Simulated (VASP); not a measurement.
# Ni3Se2: melt and quench, part 4 of 10

Aim: melt Ni3Se2, cool it fast and look at the structure left behind. The start is a cell from a database of measured crystal structures.

VASP 6.6.1, plane waves and PAW; the level of theory is named at each step.

So far. Step 2 (Relax the host): The run ended after 16 ionic steps, 0.081 eV below its first step, once forces and stress met EDIFFG = -0.02. Step 3 (Relax the host again, on a new basis): The start already met the threshold, so nothing moved.

The database entry behind the starting cell has ideal inner coordinates that were not refined, so it need not match the best structure at ambient conditions.

## 4. Molecular dynamics, ensemble rescale, TEBEG 2500 (continued)

Level of this step: PBEsol, no spin polarisation; plane waves and PAW (Se, Ni) (VASP).

OUTCAR, selected parts (step 4):

```text
 Found      8 irreducible k-points:

   k-points           NKPTS =      8   k-points in BZ     NKDIM =      8   number of bands    NBANDS=    201

   dimension x,y,z NGX =    32 NGY =   32 NGZ =   32
   dimension x,y,z NGXF=    64 NGYF=   64 NGZF=   64

   ENCUT  =  230.0 eV  16.90 Ry    4.11 a.u.  10.58 10.58 10.58*2*pi/ulx,y,z

   NELECT =     336.0000    total number of electrons

 E-fermi :   6.6000

 k-point     1 :       0.0000    0.0000    0.0000
  band No.  band energies     occupation
    ...
    170       6.6402      0.90698
    171       6.6888      0.79682
    172       6.7397      0.68677
    173       6.7994      0.56770
    174       6.8331      0.50630
    175       6.8661      0.45057
    176       6.9963      0.27418
    177       7.0639      0.20802
    178       7.1562      0.14063
    179       7.2021      0.11516
    ...

 k-point     2 :       0.5000    0.0000    0.0000
  band No.  band energies     occupation
    ...
    169       6.6010      0.99765
    170       6.6288      0.93328
    171       6.6568      0.86889
    172       6.7576      0.64982
    173       6.8022      0.56245
    174       6.9048      0.39098
    175       6.9305      0.35481
    176       7.0102      0.25930
    177       7.1355      0.15372
    178       7.1544      0.14170
    ...

  Total      -56.8769160    -44.9699283    -57.8821902      2.2476418      1.2052664      3.6512881
  in kB     -145.6847335   -115.1861330   -148.2596464      5.7571177      3.0871735      9.3524223
  external PRESSURE =    -136.3768376 kB  Pullay stress =       0.0000000 kB

  energy-cutoff  :      230.00
  volume of cell :      625.51
      direct lattice vectors                 reciprocal lattice vectors
     6.095097052  3.519005924  4.860497288     0.082033148  0.047361860  0.068580088
    -6.095097052  3.519005924  4.860497288    -0.082033148  0.047361860  0.068580088
     0.000000000 -7.038011847  4.860497288     0.000000000 -0.094723720  0.068580088

 POSITION                                       TOTAL-FORCE (eV/Angst)
 -----------------------------------------------------------------------------------
      0.25509     -0.04910      4.96285         0.252006      2.570388     -0.769066
      0.00642     -3.32352      7.39537        -0.459028     -0.428588      1.419414
     -3.14171      1.99570      7.44947        -0.587940      0.194245      0.094143
     -3.09301     -1.26523     11.40140         1.707549     -0.372733     -0.036812
      2.92866      1.79139      8.90087         0.263328     -1.028765      0.007169
      3.09035      4.29289      6.19765         1.138195      0.478193     -0.698542
      0.50239      2.49599     10.72571         0.622017     -0.438601      2.417562
      0.95363     -0.58476     11.98214        -0.581107      1.005707      0.525118
     -5.62010      3.13269      5.65670        -0.935025      2.509076      0.212025
     -0.39463     -3.31863      4.09834        -1.323520     -2.319470      0.805410
     -3.28833      1.33802      4.21286         0.792897      1.280348     -0.221487
     -3.47589     -0.86099      8.08512         0.685465     -0.972411     -0.356279
      3.54374      1.18794      4.85409        -1.317758     -2.067417     -1.670615
      3.39315     -2.21515      7.59026         0.096550      1.237616      0.168524
     -0.02344      3.30783      6.31734        -0.374278      1.412396     -0.346155
     -0.76941      0.54932      8.06653         1.647810     -1.271550     -0.399039
     -1.37545      1.70964      3.00634        -0.531476     -0.344210      1.655561
     -2.36778     -2.40895      6.45178        -0.023916      0.481889      0.147505
     -4.95084      1.11147      5.70377         0.199699     -0.495297      1.545527
      1.39345     -4.27519      5.11802        -0.802010     -0.156978      0.035333
      1.27936      1.56557      6.40308         0.651820     -1.132109      0.106658
      1.51752     -0.72571      7.53210         0.334540      0.426186      0.967858
     -1.00061      2.32948      9.31072        -2.611690      0.893250     -1.087676
     -1.33358     -1.63063      8.43235         0.142781     -0.072537      0.408392
      1.21925      1.36979      2.58519        -1.184448     -0.637716      0.348157
      0.69657     -1.93875      5.75908         0.232854     -1.831494     -0.397721
     -2.38238      3.67827      6.12068         0.493825     -0.166082     -0.243406
     -2.95164      0.82516     10.07157         0.409730      0.226636     -0.019957
      4.62348      2.15654      6.30646         1.099646      3.239475      0.501541
      3.34703     -0.51102      9.80614         0.177394     -1.178259     -0.975110
     -0.48635      5.13364      8.64867        -0.108672      0.176560     -0.090408
      1.20270      0.50517      9.82785        -0.212890     -0.209223     -0.066123
      0.02883     -1.47415      3.21315         1.364632      1.646888     -1.179833
     -0.70226     -5.18647      5.84563        -0.097339     -0.420365     -1.660086
     -1.58707      1.06927      5.63596         0.030694      0.804318      0.999539
     -4.04986     -2.88084      9.16118         0.537208     -0.663577     -0.797558
      4.00450      0.36157      7.35291        -1.089330     -1.533359      0.508399
     -0.14947      1.37475     13.19192        -0.174130     -0.139184     -0.513334
      1.16796      3.37366      8.59323        -0.268539     -0.899408     -1.349877
      1.56241     -2.73036      9.22548        -0.175842      0.167525      0.022889
 -----------------------------------------------------------------------------------
    total drift:                                0.021700     -0.028633      0.017642

  FREE ENERGIE OF THE ION-ELECTRON SYSTEM (eV)
  ---------------------------------------------------
  free  energy   TOTEN  =      -203.0504283640 eV

  energy  without entropy=     -197.0291700049  energy(sigma->0) =     -200.03979918

[... 7 further parts left out ...]
```

This run has no spin polarisation, although Ni can carry a moment.

Rows from the run:

```
time (fs)  T (K)  potential (meV/atom)
      2.0   2500                   0.0
     22.0   2500                 119.6
     42.0   2500                 333.3
     62.0   2500                 395.9
     82.0   2500                 381.9
    102.0   2500                 397.7
    122.0   2500                 418.3
    142.0   2500                 400.7
    160.0   2320                 426.9
    180.0   2678                 448.7
    200.0   2446                 426.4
    220.0   2344                 470.5
    240.0   2595                 468.3
    260.0   2516                 446.2
    280.0   2443                 467.7
    300.0   2669                 418.6
```

Mean square displacement at the end: Se 1.1 Å², Ni 2.4 Å².

Positions (Å) and forces (eV/Å) at 300.0 fs:

```xyz
40
Lattice="6.095 3.519 4.860 -6.095 3.519 4.860 0.000 -7.038 4.860" Properties=species:S:1:pos:R:3:forces:R:3 pbc="T T T"
Se    0.255   -0.049    4.963    0.252    2.570   -0.769
Se    0.006   -3.324    7.395   -0.459   -0.429    1.419
Se   -3.142    1.996    7.449   -0.588    0.194    0.094
Se   -3.093   -1.265   11.401    1.708   -0.373   -0.037
Se    2.929    1.791    8.901    0.263   -1.029    0.007
Se    3.090    4.293    6.198    1.138    0.478   -0.699
Se    0.502    2.496   10.726    0.622   -0.439    2.418
Se    0.954   -0.585   11.982   -0.581    1.006    0.525
Se   -5.620    3.133    5.657   -0.935    2.509    0.212
Se   -0.395   -3.319    4.098   -1.324   -2.319    0.805
Se   -3.288    1.338    4.213    0.793    1.280   -0.221
Se   -3.476   -0.861    8.085    0.685   -0.972   -0.356
Se    3.544    1.188    4.854   -1.318   -2.067   -1.671
Se    3.393   -2.215    7.590    0.097    1.238    0.169
Se   -0.023    3.308    6.317   -0.374    1.412   -0.346
Se   -0.769    0.549    8.067    1.648   -1.272   -0.399
Ni   -1.375    1.710    3.006   -0.531   -0.344    1.656
Ni   -2.368   -2.409    6.452   -0.024    0.482    0.148
Ni   -4.951    1.111    5.704    0.200   -0.495    1.546
Ni    1.393   -4.275    5.118   -0.802   -0.157    0.035
Ni    1.279    1.566    6.403    0.652   -1.132    0.107
Ni    1.518   -0.726    7.532    0.335    0.426    0.968
Ni   -1.001    2.329    9.311   -2.612    0.893   -1.088
Ni   -1.334   -1.631    8.432    0.143   -0.073    0.408
Ni    1.219    1.370    2.585   -1.184   -0.638    0.348
Ni    0.697   -1.939    5.759    0.233   -1.831   -0.398
Ni   -2.382    3.678    6.121    0.494   -0.166   -0.243
Ni   -2.952    0.825   10.072    0.410    0.227   -0.020
Ni    4.623    2.157    6.306    1.100    3.239    0.502
Ni    3.347   -0.511    9.806    0.177   -1.178   -0.975
Ni   -0.486    5.134    8.649   -0.109    0.177   -0.090
Ni    1.203    0.505    9.828   -0.213   -0.209   -0.066
Ni    0.029   -1.474    3.213    1.365    1.647   -1.180
Ni   -0.702   -5.186    5.846   -0.097   -0.420   -1.660
Ni   -1.587    1.069    5.636    0.031    0.804    1.000
Ni   -4.050   -2.881    9.161    0.537   -0.664   -0.798
Ni    4.004    0.362    7.353   -1.089   -1.533    0.508
Ni   -0.149    1.375   13.192   -0.174   -0.139   -0.513
Ni    1.168    3.374    8.593   -0.269   -0.899   -1.350
Ni    1.562   -2.730    9.225   -0.176    0.168    0.023
```

This step gave:

- electronic cycles: 626
- electrons: 336
- mean temperature over the second half: 2496 K
- mean potential energy over the second half: -5.045 eV/atom

Second half of the stage. Pair distribution g(r) against r; read off at these points:

```
r (Å)  Ni-Ni  Ni-Se  Se-Se
 0.04      0      0      0
 0.21      0      0      0
 0.39      0      0      0
 0.56      0      0      0
 0.64      0      0      0
 0.81      0      0      0
 0.99      0      0      0
 1.16      0      0      0
 1.33      0      0      0
 1.50      0      0      0
 1.67      0      0      0
 1.84      0  0.023      0
 1.93      0  0.107      0
 2.10  0.529   1.60      0
 2.27   1.04   3.02      0
 2.44   1.94   2.74      0
 2.53   2.04   2.14      0
 2.61   1.62   1.60  0.245
 2.79   1.00   1.30  0.692
 2.96   1.00   1.37  0.601
 3.04   1.05  0.847   1.10
 3.13   1.16  0.801  0.976
 3.21   1.02  0.805   1.12
 3.39  0.842  0.535   2.03
 3.56  0.759  0.469   1.49
 3.73  0.622  0.661   2.16
 3.90  0.921  0.754   1.71
 4.07  0.957  0.636   1.09
 4.16   1.25  0.686   1.41
 4.33   1.20  0.939   1.29
 4.50   1.07   1.16  0.884
 4.67   0.97   1.35  0.777
 4.84   1.02   1.26   1.18
 5.01   1.05   1.11  0.674
 5.19   1.06   1.09  0.568
 5.36  0.939  0.996  0.566
 5.44  0.856   1.04  0.637
 5.61  0.746  0.912  0.746
 5.79  0.789  0.901  0.945
 5.87  0.973  0.974  0.904
 5.96  0.864   1.05  0.918
```

Beyond half the shortest lattice vector, 4.3 Å, g(r) counts periodic images.

From every step, with the plain mean of all displacements taken off; figures from the saved frames alone differ a little. Mean square displacement against time:

```
time (fs)  Se (Å²)  Ni (Å²)
       10   0.0061   0.0112
       20   0.0232   0.0425
       30   0.0503   0.0904
       40   0.0884    0.150
       50    0.137    0.213
       60    0.190    0.276
       70    0.241    0.344
       80    0.288     0.42
       90    0.332    0.505
      100    0.376    0.598
      110    0.422    0.695
      120    0.469    0.789
      130    0.513    0.873
      140    0.556    0.946
      150    0.600     1.01
      160    0.645     1.08
      170    0.682     1.15
      180    0.699     1.26
      190    0.703     1.37
      200    0.704     1.49
      210    0.708     1.62
      220    0.717     1.74
      230    0.733     1.87
      240    0.760     1.98
      250    0.803     2.09
      260    0.860     2.18
      270    0.927     2.27
      280    0.991     2.34
      290     1.05     2.39
```

Measured cost of this study's runs, whether or not they are used above (VASP, Ni3Se2), all on 4 MPI ranks of AMD EPYC 9R14 (Zen 4), shared host:

| run | level | atoms | k-mesh | cutoff | runs | wall time |
| --- | --- | --- | --- | --- | --- | --- |
| cell relaxation | PBEsol, spin-polarised | 5 | 5×5×5 | 360 eV | 2 | 10 to 84 s each |
| dynamics of 150 steps | PBEsol | 40 | 2×2×2 | 230 eV | 1 | 32 min |
| dynamics of 180 steps | PBEsol | 40 | 2×2×2 | 230 eV | 1 | 47 min |
| dynamics of 72 steps | PBEsol | 40 | 2×2×2 | 230 eV | 1 | 14 min |
| relaxation of atoms | PBEsol | 40 | 2×2×2 | 300 eV | 1 | 2.9 min |
| SCF and DOS | PBEsol | 40 | 2×2×2 | 300 eV | 1 | 1.8 min |

Unfinished runs aren't counted, among them the first leg of a relaxation that had to be continued: 31 min for Ni3Se2.

(Continued in part 5 of 10.)

[Lines on the potential files, build, host, timing and source positions are cut from VASP's logs without a mark.]

[Logs are printed without paths, hosts, clocks, repeated set-up lines and the standing remarks that a program may print on its own settings, such as how far it seeks lower states.]

[Hosts, paths, dates, database ids (printed as entryN), source tags and the programs' standing remarks are cut or masked in the printed files.]

[Runs that stopped without an error message from VASP are left out.]
